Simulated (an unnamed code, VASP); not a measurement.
# Al: VASP beside the unnamed code

Aim: how closely do two programs agree when they are given the same cell, functional and k mesh? The structure shown is the start of the unnamed-code relaxation below; VASP solves that cell, so the two are compared at the walk's first step.

Program: the unnamed code. Level of theory: plane waves, with VASP 6.6.1 beside it; single point at PBEsol. Results are calculated unless marked as measured.

## (1) Starting point

The cell holds 3 atoms: 3 Al. Its edges and angles: a = 2.857 Å, b = 2.857 Å, c = 31.880 Å, α = 90.0°, β = 90.0°, γ = 90.0°. It derives from Al. Vacuum lies along c. The height across the vacuum is the one that the program set for its solve, not the one typed.

## (2) the unnamed code: relaxation, PBEsol

The unnamed code runs on its PAW soft_1 files.

The two programs are compared at the cell with which this relaxation starts, whose forces are those of its first step.

Input file input.yaml:

```yaml
crystal:
  lattice:
    - [2.02, 2.02, 0.0]
    - [-2.02, 2.02, 0.0]
    - [0.0, 0.0, 17.04]
  atoms:
    - { symbol: Al, position: [0.0, 0.0, 0.381455] }
    - { symbol: Al, position: [0.5, 0.5, 0.5] }
    - { symbol: Al, position: [0.0, 0.0, 0.618545] }
  periodic: [true, true, false]
kpoints:
  mp_grid: { grid: [14, 14, 1] }
hamiltonian:
  xc: pbesol
  pseudopotentials: { kind: paw, paw: { folder: soft_1 }, xc_functional: pbe }
scf:
  occupations: { method: gaussian, width: 0.1 }
output:
  forces: true
  stress: true
  eigenvalues: true
relax:
  adjacent_minimum: "off"
  f_tol: 0.005
  max_steps: 80
  cell: { stress_2d_tol: 0.02 }
```

Run with:

```console
dft run input.yaml --threads 4 --pin off --max-ram 16384MiB --backend cpu --events-out ev --progress --plain --runs-dir out
```

Numbers of over 12 decimals in the logs are rounded to 6 here.

The log of the run:

```text
Warning: crystal.periodic: the lattice vector that does not repeat stood 0.000° off the slab's normal, 17.040 Å along it as the deck builds it. The run solves the slab on a vector along the normal, 31.880 Å long, with every atom where it was (on the deck's vector they left 13.00 Å outside them, and the widest stretch free of ions among them is 2.02 Å). A fractional position that the run reports is one of the run's ce [...]
crystal.periodic: the lattice vector that does not repeat stood 0.000° off the slab's normal, 17.040 Å along it as the deck builds it. The run solves the slab on a vector along the normal, 31.880 Å long, with every atom where it was (on the deck's vector they left 13.00 Å outside them, and the widest stretch free of ions among them is 2.02 Å). A fractional position that the run reports is one of the run's cell, which [...]
Engine: dft, aarch64-unknown-linux-gnu
Pseudopotentials: kind: paw
Pseudopotential: Al, paw, valence charge 3, recommended cutoff 420 eV (normal), soft_1/Al.paw
Functional definition: PBEsol
  exchange = pbesol_x
  correlation = pbesol_c
Crystal: 3 atoms, lattice volume = 260.167 Å³
Basis set: ecut = 420 eV, 5087 PW (Γ), exchange–correlation on 40×40×432 points (8 copies of the dense FFT grid, shifted against one another)
Bands: 9, of which v1, the nominal top of the filled ones, is band 5 counted from 1 (4 counted from 0)
Symmetry: 16 space group operations
Space group: P4/mmm (ITA 123), of the structure as read, at distance tolerance 6.4e-5 Å
k-points: 36 of 196
Non-local potential: Al, projectors of the file, l = 0: 2, l = 1: 2, l = 2: 1
PAW form: soft (Blöchl's): semilocal exchange-correlation on the pseudo side does not see the compensation charge
PAW frozen core: Al, regenerated for the run's functional, and the local potential with it (the file was generated under x = pbe(κ = 0.804, μ = 0.219515), c = pbe(β = 0.066725))
PAW one-centre angular grid: Al, 110 points (default); XC on 64 Gauss nodes
Initial density: superposition of atomic densities (neutral atoms: chi_scale 0, normalization atom)
Initial wavefunctions: pseudopotential atomic-orbital guess
Functional: x = pbesol(κ = 0.804, μ = 0.123457), c = pbesol(β = 0.046)
SCF iter   1: F=—  HF=-1573.039951 eV  |F-HF|=—  |Δ(HF+E_count)|=         —  Δρ=1.30e-2  dr2=3.02e0  ethr=3.10e-3  ⟨swp⟩=11.7  Hψ=4153  notcnv=0
preconditioner: auto → LDOS  [metal: Δε(μ)=0.038 eV  Ē_g=7.143 eV  σ=0.100 eV  W_gap=0.21  n_scr=14 (ndim 8)  ℏωp=6.9 eV  f_vac=0.683  D(μ)=1.94/eV (n_scr^D=10)  β→1.0]
SCF iter   2: F=—  HF=-1572.535820 eV  |F-HF|=—  |Δ(HF+E_count)|=   5.04e-1  Δρ=6.58e-3  dr2=1.64e-1  ethr=3.10e-3  ⟨swp⟩=4.3  Hψ=1031  notcnv=0  defer=9
SCF iter   3: F=—  HF=-1572.521414 eV  |F-HF|=—  |Δ(HF+E_count)|=   1.44e-2  Δρ=9.33e-4  dr2=1.42e-2  ethr=1.82e-3  ⟨swp⟩=3.7  Hψ=861  notcnv=0  defer=10
SCF iter   4: F=—  HF=-1572.520072 eV  |F-HF|=—  |Δ(HF+E_count)|=   1.34e-3  Δρ=1.96e-4  dr2=1.04e-3  ethr=1.57e-4  ⟨swp⟩=2.3  Hψ=483  notcnv=0  defer=10
[...]
SCF iter   1: F=—  HF=-1572.624464 eV  |F-HF|=—  |Δ(HF+E_count)|=         —  Δρ=2.65e-4  dr2=1.89e-3  ethr=2.10e-5  ⟨swp⟩=2.5  Hψ=3697  notcnv=0
preconditioner: auto → LDOS  [metal: Δε(μ)=0.016 eV  Ē_g=7.000 eV  σ=0.100 eV  W_gap=0.09  n_scr=14 (ndim 8)  ℏωp=7.2 eV  f_vac=0.698  D(μ)=1.21/eV (n_scr^D=8)  β→1.0]
SCF iter   2: F=—  HF=-1572.624139 eV  |F-HF|=—  |Δ(HF+E_count)|=   3.25e-4  Δρ=1.85e-4  dr2=3.93e-4  ethr=2.09e-5  ⟨swp⟩=1.9  Hψ=402  notcnv=0
SCF iter   3: F=—  HF=-1572.624126 eV  |F-HF|=—  |Δ(HF+E_count)|=   1.35e-5  Δρ=1.86e-5  dr2=3.38e-6  ethr=4.37e-6  ⟨swp⟩=1.9  Hψ=401  notcnv=0
SCF iter   4: F=—  HF=-1572.624136 eV  |F-HF|=—  |Δ(HF+E_count)|=   9.98e-6  Δρ=3.64e-6  dr2=8.36e-8  ethr=3.33e-9  ⟨swp⟩=11.9  Hψ=2577  notcnv=0
iter 5 did not close the SCF: its close was put off until two iterations running show no level that it waits for move by more than its bar (scf_convergence_deferred on its scf_iter line)
SCF iter   5: F=-1572.624136 eV  HF=-1572.624136 eV  |F-HF|=1.77e-8  |Δ(HF+E_count)|=   7.26e-9  Δρ=1.25e-6  dr2=6.37e-9  ethr=9.29e-10  ⟨swp⟩=3.0  Hψ=1242  notcnv=0
SCF iter   6: F=-1572.624136 eV  HF=-1572.624136 eV  |F-HF|=2.05e-9  |Δ(HF+E_count)|=   1.78e-8  Δρ=2.36e-7  dr2=2.04e-10  ethr=7.08e-11  ⟨swp⟩=2.9  Hψ=1413  notcnv=0
SCF 4 converged in 6 iterations: F = -1572.624136 eV  dr2 = 2.04e-10
relax step   4: F+E_penalty+E_count = -1572.62413556 eV  Δ(F+E_penalty+E_count) = -1.525e-3 eV  max|allowed force component| = 2.866e-3 eV/Å  Δτ_max = 0.0051 Å  P = -0.021 N/m  Ω = 241.774 Å³  energy of the carried Pulay correction = +6.348e-4 eV  fix = [c, alpha, beta]  reactions: c +0.000 N/m  (6 SCF iters, dr2 threshold 3.00e-7 eV, accepted)
[...]
relax step   5: F+E_penalty+E_count = -1572.62414162 eV  Δ(F+E_penalty+E_count) = -6.056e-6 eV  max|allowed force component| = 2.167e-3 eV/Å  Δτ_max = 0.0014 Å  P = +0.006 N/m  Ω = 241.672 Å³  energy of the carried Pulay correction = +6.384e-4 eV  fix = [c, alpha, beta]  reactions: c +0.000 N/m  (8 SCF iters, dr2 threshold 5.44e-10 eV, accepted)
[...]
relax step   6: F+E_penalty+E_count = -1572.62379181 eV  Δ(F+E_penalty+E_count) = +3.498e-4 eV  max|allowed force component| = 2.112e-3 eV/Å  Δτ_max = 0.0000 Å  P = -0.008 N/m  Ω = 241.672 Å³  fix = [c, alpha, beta]  reactions: c +0.000 N/m  stress off target by 8.43e-3 N/m on what of the cell is left free  SCF on the basis re-selected at this cell (its energy is not comparable with the rows above)  (6 SCF iters)
basis re-selected at this cell: Δ(F+E_penalty+E_count) = +3.498e-4 eV, ΔP = -0.014 N/m vs the last step (what re-selecting the basis moved, of the pressure what is left beyond the Pulay correction that the steps carried, after the strain that the cell walked since its last selection, with what the two solves' SCF thresholds leave and, on support functions, any second-order correction that the steps lacked; it is no m [...]
SCF converged after 6 iterations
Free energy (F): -1572.623792 eV
Harris-Foulkes:  -1572.623792 eV  (|F-HF|=5.91e-12)
Internal energy: -1572.617931 eV  (E = F + TS)
E sigma→0 (E₀):  -1572.620861 eV
Entropy (-TS):   -0.005861 eV (-1.954 meV/atom)
Fermi energy:    -4.327744 eV
--- Per-component energies (eV) ---
  E_band       = -75.025282
  E_kinetic    = 64.852818
  E_local      = -5656.777843  (includes V_loc(G=0)·N_el)
  E_nonlocal   = 31.204381
  E_hartree    = 2790.794024
  E_xc         = -110.250839
  E_vxc        = -85.402768  (∫ρ·V_xc dr)
  E_paw        = -1370.258399  (= ΣΔE_a)
  E_vpaw       = -10.489891  (= ΣTr[D̂ρ^β])
  E_aug_tail   = -0.000008  (compensation charges beyond the density's cutoff)
  E_ewald      = 2677.760517
  E_core_change = 0.057417  (= ΣΔE_core)
  E_smearing   = -0.005861  (= −TS)
  E_closure    = -0.000000  (closes the sum)
  Σ components = -1572.623792   (vs F -1572.623792, Δ=0.00e0)
--- Forces (eV/Å), atoms counted from 1 ---
  atom   1  Al     0.00000000     0.00000000     0.00211215
  atom   2  Al     0.00000000     0.00000000     0.00000000
  atom   3  Al     0.00000000     0.00000000    -0.00211215
  max |Σ_I F_I| component: 3.45e-31 eV/Å
--- 2D stress c σ (N/m, compression-positive) ---
       -0.008429      -0.000000       0.000000
        0.000000      -0.008429       0.000000
        0.000000       0.000000       0.000000
  P = ½ c Tr σ = -0.0084 N/m
--- Band table (eV; the first three rows and the last of 36) ---
  k-point 0: bands = ["-14.9023", "-12.7823", "-9.5534", "-6.5348", "-2.7053", "-0.6337 (-0.6365°)", "0.0670 (-0.0298°)", "0.6130", "1.1576"]
  k-point 1: bands = ["-14.8033", "-12.6843", "-9.4558", "-6.4420", "-2.6143", "-0.5350 (-0.5378°)", "0.1616 (0.0687°)", "0.6956", "0.7120"]
  k-point 2: bands = ["-14.5067", "-12.3907", "-9.1636", "-6.1638", "-2.3772", "-1.3229 (-1.3229°)", "-0.2462 (-0.2487°)", "0.4709", "0.5568"]
  k-point 35: bands = ["-6.2122", "-6.2122", "-4.8269", "-4.3868", "-4.2626", "-4.2626", "-2.7554", "-2.1864", "-1.2703"]
  ° read free of the cell's end (the report's vacuum.weakly_bound_levels)
--- Relaxed structure (5 steps of the walk, 5 accepted, 1 SCFs on fresh bases) ---
  F+E_penalty+E_count = -1572.62379181 eV   max|allowed force component| = 2.112e-3 eV/Å   (the final SCF, on the basis selected at the relaxed cell)
  cell:  # Å, volume = 241.6718 Å³
    - [1.946878, 1.946878, 0.0]
    - [-1.946878, 1.946878, 0.0]
    - [0.0, 0.0, 31.8800272]
  atoms:
    - { symbol: Al, position: [0, 0, 0.201807] }
    - { symbol: Al, position: [0.5, 0.5, 0.267252] }
    - { symbol: Al, position: [0, 0, 0.332697] }
```

Run time: 12 s. Hardware: 4 threads of Arm Neoverse V2, shared host; peak memory 0.52 GiB.

The column dr2 measures how far the density is from self-consistency, as an energy; F and HF (Harris–Foulkes) agree once it is small.

## (3) VASP: single point, PBEsol, start cell, pair 1

The same cell, functional, mesh and smearing now go to VASP, with its own data sets.

Lines of VASP's logs that name or quote its potential files are left out.

Input file INCAR:

```
SYSTEM = Al
PREC = Accurate
ENCUT = 400
EDIFF = 1E-06
NELM = 120
ISMEAR = 0
SIGMA = 0.1
LREAL = .FALSE.
ALGO = Normal
GGA = PS
NBANDS = 10
LORBIT = 11
LWAVE = .FALSE.
LCHARG = .FALSE.
ISIF = 2
LDIPOL = .TRUE.
IDIPOL = 3
DIPOL = 0.5 0.5 0.267
LVHAR = .TRUE.
LASPH = .TRUE.
GGA_COMPAT = .FALSE.
NELMDL = -8
KPAR = 2
```

Input file POSCAR:

```
Al
1.0
    2.0200000000      2.0200000000      0.0000000000
   -2.0200000000      2.0200000000      0.0000000000
    0.0000000000      0.0000000000     31.8800270000
Al
3
Direct
    0.0000000000      0.0000000000      0.2038891937
    0.5000000000      0.5000000000      0.2672519694
    0.0000000000      0.0000000000      0.3306147451
```

Input file KPOINTS:

```
Automatic mesh
0
Gamma
14 14 1
0 0 0
```

PAW data sets: Al (PBE family, release 64).

Run with:

```console
mpirun -np 2 vasp_std
```

The log of the run:

```text
[banner, memory and clock lines left out]
running    2 mpi-ranks, on    1 nodes
 distrk:  each k-point on    1 cores,    2 groups
 distr:  one band on    1 cores,    1 groups

 POSCAR found type information on POSCAR Al
 POSCAR found :  1 types and       3 ions
|                                                                             |
|               ----> ADVICE to this user running VASP <----                  |
|                                                                             |
|     You enforced a specific xc type in the INCAR file but a different       |
|     [... a line on the potential file left out ...]
|     I HOPE YOU KNOW WHAT YOU ARE DOING!                                     |
|                                                                             |

 LDA part: xc-table for (Slater+PW92), standard interpolation
 POSCAR, INCAR and KPOINTS ok, starting setup
 FFT: planning ... GRIDC
 FFT: planning ... GRID_SOFT
 FFT: planning ... GRID
 WAVECAR not read
 entering main loop
       N       E                     dE             d eps       ncg     rms          rms(c)
DAV:   1     0.240449491772E+02    0.24045E+02   -0.23551E+03   720   0.442E+02
DAV:   2    -0.107968625112E+02   -0.34842E+02   -0.31847E+02  1170   0.828E+01
DAV:   3    -0.116397985345E+02   -0.84294E+00   -0.81824E+00   960   0.149E+01
DAV:   4    -0.116616709215E+02   -0.21872E-01   -0.21859E-01  1062   0.307E+00
DAV:   5    -0.116625526242E+02   -0.88170E-03   -0.88167E-03  1068   0.545E-01
DAV:   6    -0.116626019253E+02   -0.49301E-04   -0.49300E-04  1138   0.115E-01
DAV:   7    -0.116626042426E+02   -0.23173E-05   -0.23175E-05  1126   0.215E-02
DAV:   8    -0.116626043985E+02   -0.15593E-06   -0.15590E-06   890   0.474E-03    0.261E+00
DAV:   9    -0.112075623913E+02    0.45504E+00   -0.16747E+00   778   0.422E+00    0.133E+00
DAV:  10    -0.111640803383E+02    0.43482E-01   -0.86412E-02   902   0.139E+00    0.568E-01
DAV:  11    -0.111497411563E+02    0.14339E-01   -0.19906E-02   902   0.606E-01    0.186E-01
DAV:  12    -0.111480578339E+02    0.16833E-02   -0.34561E-03   922   0.267E-01    0.906E-02
DAV:  13    -0.111484768824E+02   -0.41905E-03   -0.32165E-04   812   0.100E-01    0.462E-02
DAV:  14    -0.111488689004E+02   -0.39202E-03   -0.67717E-04   786   0.980E-02    0.262E-02
[...]
DAV:  18    -0.111504531257E+02   -0.10628E-03   -0.92248E-06   848   0.978E-03    0.439E-03
DAV:  19    -0.111504659096E+02   -0.12784E-04   -0.39194E-07   716   0.287E-03    0.818E-04
DAV:  20    -0.111504896767E+02   -0.23767E-04   -0.12140E-06   736   0.289E-03    0.118E-03
DAV:  21    -0.111504966685E+02   -0.69918E-05   -0.33300E-07   754   0.145E-03    0.801E-04
DAV:  22    -0.111505020061E+02   -0.53377E-05   -0.26639E-07   680   0.123E-03    0.155E-04
DAV:  23    -0.111505032900E+02   -0.12838E-05   -0.12405E-08   688   0.384E-04    0.111E-04
DAV:  24    -0.111505044766E+02   -0.11866E-05   -0.15487E-08   626   0.355E-04    0.392E-05
DAV:  25    -0.111505046973E+02   -0.22070E-06   -0.18446E-09   596   0.148E-04
   1 F= -.11150505E+02 E0= -.11147329E+02  d E =-.635118E-02
```

From OUTCAR (step 3):

```text
ion  position               nearest neighbor table
   1  0.000  0.000  0.204-   2 2.86   2 2.86   2 2.86   2 2.86
   2  0.500  0.500  0.267-   1 2.86   3 2.86   1 2.86   3 2.86   1 2.86   3 2.86   1 2.86   3 2.86

  LATTYP: Found a simple tetragonal cell.
 ALAT       =     2.8567113960
 C/A-ratio  =    11.1596946911

 Subroutine GETGRP returns: Found 16 space group operations
 (whereof  8 operations were pure point group operations)

The static configuration has the point symmetry C_4v.
 The point group associated with its full space group is D_4h.

 Found     36 irreducible k-points:

   k-points           NKPTS =     36   k-points in BZ     NKDIM =     36   number of bands    NBANDS=     10

   dimension x,y,z NGX =    20 NGY =   20 NGZ =  210
   dimension x,y,z NGXF=    40 NGYF=   40 NGZF=  420

   ENCUT  =  400.0 eV  29.40 Ry    5.42 a.u.   4.66  4.66 51.99*2*pi/ulx,y,z

   NELECT =       9.0000    total number of electrons

 k-points in reciprocal lattice and weights: Automatic mesh
   0.00000000  0.00000000  0.00000000       0.005
   0.07142857  0.00000000  0.00000000       0.020
   0.14285714  0.00000000  0.00000000       0.020
   0.21428571  0.00000000  0.00000000       0.020
   0.28571429  0.00000000  0.00000000       0.020
   0.35714286  0.00000000  0.00000000       0.020
   0.42857143  0.00000000  0.00000000       0.020
   0.50000000  0.00000000  0.00000000       0.010
   0.07142857  0.07142857  0.00000000       0.020
[...]
0.50000000  0.42857143  0.00000000       0.020
   0.50000000  0.50000000  0.00000000       0.005

 dipolmoment           0.000000      0.000000      0.000001 electrons x Angstroem

 average (electrostatic) potential at core
       1 -82.3259       2 -82.4181       3 -82.3259

 E-fermi :  -2.1199

 k-point     1 :       0.0000    0.0000    0.0000
  band No.  band energies     occupation
      1     -12.4265      2.00000
      2     -10.1579      2.00000
      3      -6.7951      2.00000
      4      -3.8075      2.00000
      5       0.0429      0.00000
      6       1.8754      0.00000
      7       2.3669      0.00000
      8       2.7014      0.00000
      9       2.7642      0.00000
    ...

 k-point     2 :       0.0714    0.0000    0.0000
  band No.  band energies     occupation
      1     -12.3344      2.00000
      2     -10.0669      2.00000
      3      -6.7046      2.00000
      4      -3.7216      2.00000
      5       0.1255      0.00000
      6       1.9678      0.00000
      7       2.1921      0.00000
      8       2.4644      0.00000
      9       2.7982      0.00000
    ...

 k-point     3 :       0.1429    0.0000    0.0000
  band No.  band energies     occupation
      1     -12.0586      2.00000
      2      -9.7941      2.00000
      3      -6.4338      2.00000
      4      -3.4646      2.00000
      5       0.0783      0.00000
      6       0.5387      0.00000
      7       2.2272      0.00000
      8       2.3508      0.00000
      9       2.7420      0.00000
    ...

  Total       -2.1498471     -2.1498471      0.5572856      0.0000000      0.0000000      0.0000000
  in kB      -13.2393525    -13.2393525      3.4319190      0.0000000      0.0000000      0.0000000
  external PRESSURE =      -7.6822620 kB  Pullay stress =       0.0000000 kB

  energy-cutoff  :      400.00
  volume of cell :      260.17
      direct lattice vectors                 reciprocal lattice vectors
     2.020000000  2.020000000  0.000000000     0.247524752  0.247524752  0.000000000
    -2.020000000  2.020000000  0.000000000    -0.247524752  0.247524752  0.000000000
     0.000000000  0.000000000 31.880027000     0.000000000  0.000000000  0.031367602

 POSITION                                       TOTAL-FORCE (eV/Angst)
 -----------------------------------------------------------------------------------
      0.00000      0.00000      6.49999         0.000000      0.000000     -0.139905
      0.00000      2.02000      8.52000         0.000000      0.000000      0.000000
      0.00000      0.00000     10.54001        -0.000000     -0.000000      0.139905
 -----------------------------------------------------------------------------------
    total drift:                                0.000000     -0.000000     -0.000001

  FREE ENERGIE OF THE ION-ELECTRON SYSTEM (eV)
  ---------------------------------------------------
  free  energy   TOTEN  =       -11.1505046973 eV

  energy  without entropy=      -11.1441535158  energy(sigma->0) =      -11.14732911

 vacuum level on the upper side and lower side of the slab         2.412         2.412

 total charge
# of ion       s       p       d       tot
------------------------------------------
    1        0.473   0.293   0.000   0.766
    2        0.421   0.345   0.000   0.766
    3        0.473   0.293   0.000   0.766
--------------------------------------------------
tot          1.368   0.930   0.000   2.299

[... 3 further parts left out ...]
```

The run ends at a pressure of -0.77 GPa, with forces up to 0.14 eV/Å.

## (4) Differences

Known differences besides the potentials themselves: the unnamed code cuts the interaction across the vacuum, VASP repeats the sheet with a dipole correction; the cutoff is 420 eV in the unnamed code and 400 eV in VASP; the unnamed code makes its cores anew for this functional, VASP keeps those of its PBE data sets. Total energies have different zeros and are not compared.

Forces (eV/Å; atoms numbered as in POSCAR):

```
atom       unnamed x, y, z          VASP x, y, z
 Al1  0.000, 0.000, -0.135  0.000, 0.000, -0.140
 Al2   0.000, 0.000, 0.000   0.000, 0.000, 0.000
 Al3   0.000, 0.000, 0.135   0.000, 0.000, 0.140
```

The forces differ by 2.2 meV/Å r.m.s., which is 3.4 % of the r.m.s. force of 0.066 eV/Å (both taken over all components). With vacuum in the cell, a pressure given here is an average over mostly empty space and none of the material.

(Continued in part 2 of 2.)

[Lines on the potential files, build, host, timing and source positions are cut from VASP's logs without a mark.]

[Logs are printed without paths, hosts, clocks, repeated set-up lines and the standing remarks that a program may print on its own settings, such as how far it seeks lower states.]

[Hosts, paths, dates, database ids (printed as entryN), source tags and the programs' standing remarks are cut or masked in the printed files.]
